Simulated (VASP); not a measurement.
A run of VASP 6.6.1 is set up as follows.

INCAR

```
SYSTEM = MgO
PREC     = Accurate       ! precision mode
ENCUT    = 600            ! plane-wave cutoff, eV
EDIFF    = 1E-6           ! SCF threshold, eV
ISMEAR   = 0              ! smearing method
SIGMA    = 0.02           ! smearing width, eV
LREAL    = .False.        ! projectors in reciprocal space
LASPH    = .True.         ! aspherical terms in the spheres
NELM     = 120            ! most SCF steps
ALGO     = Normal         ! electronic algorithm
ISIF     = 2              ! what is computed and relaxed
LWAVE    = .False.        ! write WAVECAR
LCHARG   = .False.        ! write CHGCAR
GGA      = CA             ! functional
NBANDS   = 15             ! bands
GGA_COMPAT= .False.
```

Contents of KPOINTS:

```
Automatic mesh
0
Gamma
  10 10 10
  0 0 0
```

The input POSCAR:

```
MgO
1.0
    0.0000000000      2.1071294990      2.1071294990
    2.1071294990      0.0000000000      2.1071294990
    2.1071294990      2.1071294990      0.0000000000
Mg O
1 1
Direct
    0.0000000000      0.0000000000      0.0000000000
    0.5000000000      0.5000000000      0.5000000000
```

Potentials or basis: VASP PAW LDA potentials, release 64 (Mg_sv, O).

Run with:

```sh
$ cat potpaw_LDA.64/Mg_sv/POTCAR potpaw_LDA.64/O/POTCAR > POTCAR
$ mpirun -np 1 vasp_std > vasp.out
```

**Question.** Estimate the pressure.

**Answer.** -6.0 GPa.

**Question.** What does it give for the band gap on the k mesh?

**Answer.** 4.67 eV, direct.

Caveat: the cutoff is under 1.25 times the usual one of these potentials, so pressure, stress and relaxed cells hold a basis-set (Pulay) error. LDA gaps usually lie below the measured ones, often by a third to a half.

Follow-up:

There is a fault in the input of the VASP run above. ENCUT = 600 eV leaves little margin over the default cutoff (ENMAX) of the Mg_sv potential. An incomplete basis shows most in the stress, where it acts as a false pressure (Pulay stress), and so also in a relaxed cell. The usual choice for stresses is about 1.3 times the largest ENMAX.

So the calculation was run again with this line in the INCAR, all else as before:

```
ENCUT = 650
```

|  | first run | second run |
| --- | --- | --- |
| pressure (GPa) | -6.01 | -6.38 |
| gap on the k mesh (eV) | 4.67 | 4.66 |

With the change the pressure falls by 0.37 GPa. As far as this setting goes, the second run's values are the better ones. The other settings and the input cell are as before, and weren't tested.

Both runs used VASP 6.6.1, the later one in a build with local bug fixes that don't change this comparison. The second took 5.4 s on one core of an Intel Xeon 6975P-C, on a shared host.
